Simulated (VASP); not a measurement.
## CsPbCl3: G0W0 quasiparticle levels with PBEsol

Crystal: CsPbCl3.

```
Cs Pb Cl
1.0
     5.60500    0.00000    0.00000
     0.00000    5.60500    0.00000
     0.00000    0.00000    5.60500
Cs Pb Cl
1 1 3
Direct
  0.00000 0.00000 0.00000
  0.50000 0.50000 0.50000
  0.50000 0.50000 0.00000
  0.00000 0.50000 0.50000
  0.50000 0.00000 0.50000
```

* Program: VASP 6.6.1
* Task: G0W0 quasiparticle levels
* Functional: PBEsol
* Potentials or basis: VASP PAW PBE potentials, release 64 (Cs_sv_GW, Pb_d_GW, Cl_GW)
* Cutoff: 500 eV
* k mesh: 4 × 4 × 4
* Occupations: gaussian, width 0.01 eV
* Spin: no spin polarisation
* Dipole correction: no
* GW scheme: G0W0
* GW iterations: 1
* Cutoff of the response function: 80
* Frequency points: 48
* Empty bands: 100
* Further INCAR settings: ALGO = EVGW0; EDIFF = 1e-08; NBANDS = 123

```
Quasiparticle gap                                   : 3.67 eV
Least direct quasiparticle gap                      : 3.67 eV
Band gap of the starting levels on the mesh         : 1.80 eV
Least direct gap of the starting levels on the mesh : 1.80 eV
```

Run time: 36 min on 1 thread of Intel(R) Xeon(R) 6975P-C (Granite Rapids) (shared host), peak memory 4.6 GiB.

Caveat: screening cutoff and mesh are small and nothing is extrapolated, so the quasiparticle values aren't converged; spin-orbit coupling is left out, which moves the levels of the heavy elements.

Follow-up:

There is a warning in the output of the VASP run above:

```
Automatic setting of frequency mesh for GW failed. Frequency mesh
properly not suitable for determining QP energies. Consider
increasing number of kpoints.
```

The frequency grid, with NOMEGA = 48 and OMEGAMAX left to VASP, is too coarse for a Kohn–Sham gap of 1.80 eV. The warning speaks of k-points, but it appears when OMEGAMAX/NOMEGA is more than about half the Kohn–Sham gap, and a denser frequency grid ends it on the same k mesh.

So the calculation was run again with these lines in the INCAR, and nothing else changed:

```
NOMEGA = 96
OMEGAMAX = 30
```

The warning no longer appears. A third run, with NOMEGA = 192, tests whether that is enough.

|  | first run | second run | third run |
| --- | --- | --- | --- |
| quasiparticle gap (eV) | 3.67 | 2.96 | 2.96 |

The coarse grid made the gap 0.71 eV too wide. Refining further doesn't move it, so about 2.96 eV is the value to keep from these settings. The k mesh, the bands and the response cutoff are unchanged, so this says nothing about their convergence.

All runs used VASP 6.6.1, the later ones in a build with local bug fixes that don't change this comparison. The second took 58 min on one core of an Intel Xeon Platinum 8259CL, on a shared host.

The run was launched with:

```sh
cat potpaw_PBE.64/Cs_sv_GW/POTCAR potpaw_PBE.64/Pb_d_GW/POTCAR potpaw_PBE.64/Cl_GW/POTCAR > POTCAR
cp INCAR.step1 INCAR
mpirun -np 1 vasp_std > vasp.out
cp INCAR.step2 INCAR
mpirun -np 1 vasp_std > vasp.out
cp INCAR.step3 INCAR
mpirun -np 1 vasp_std > vasp.out
```
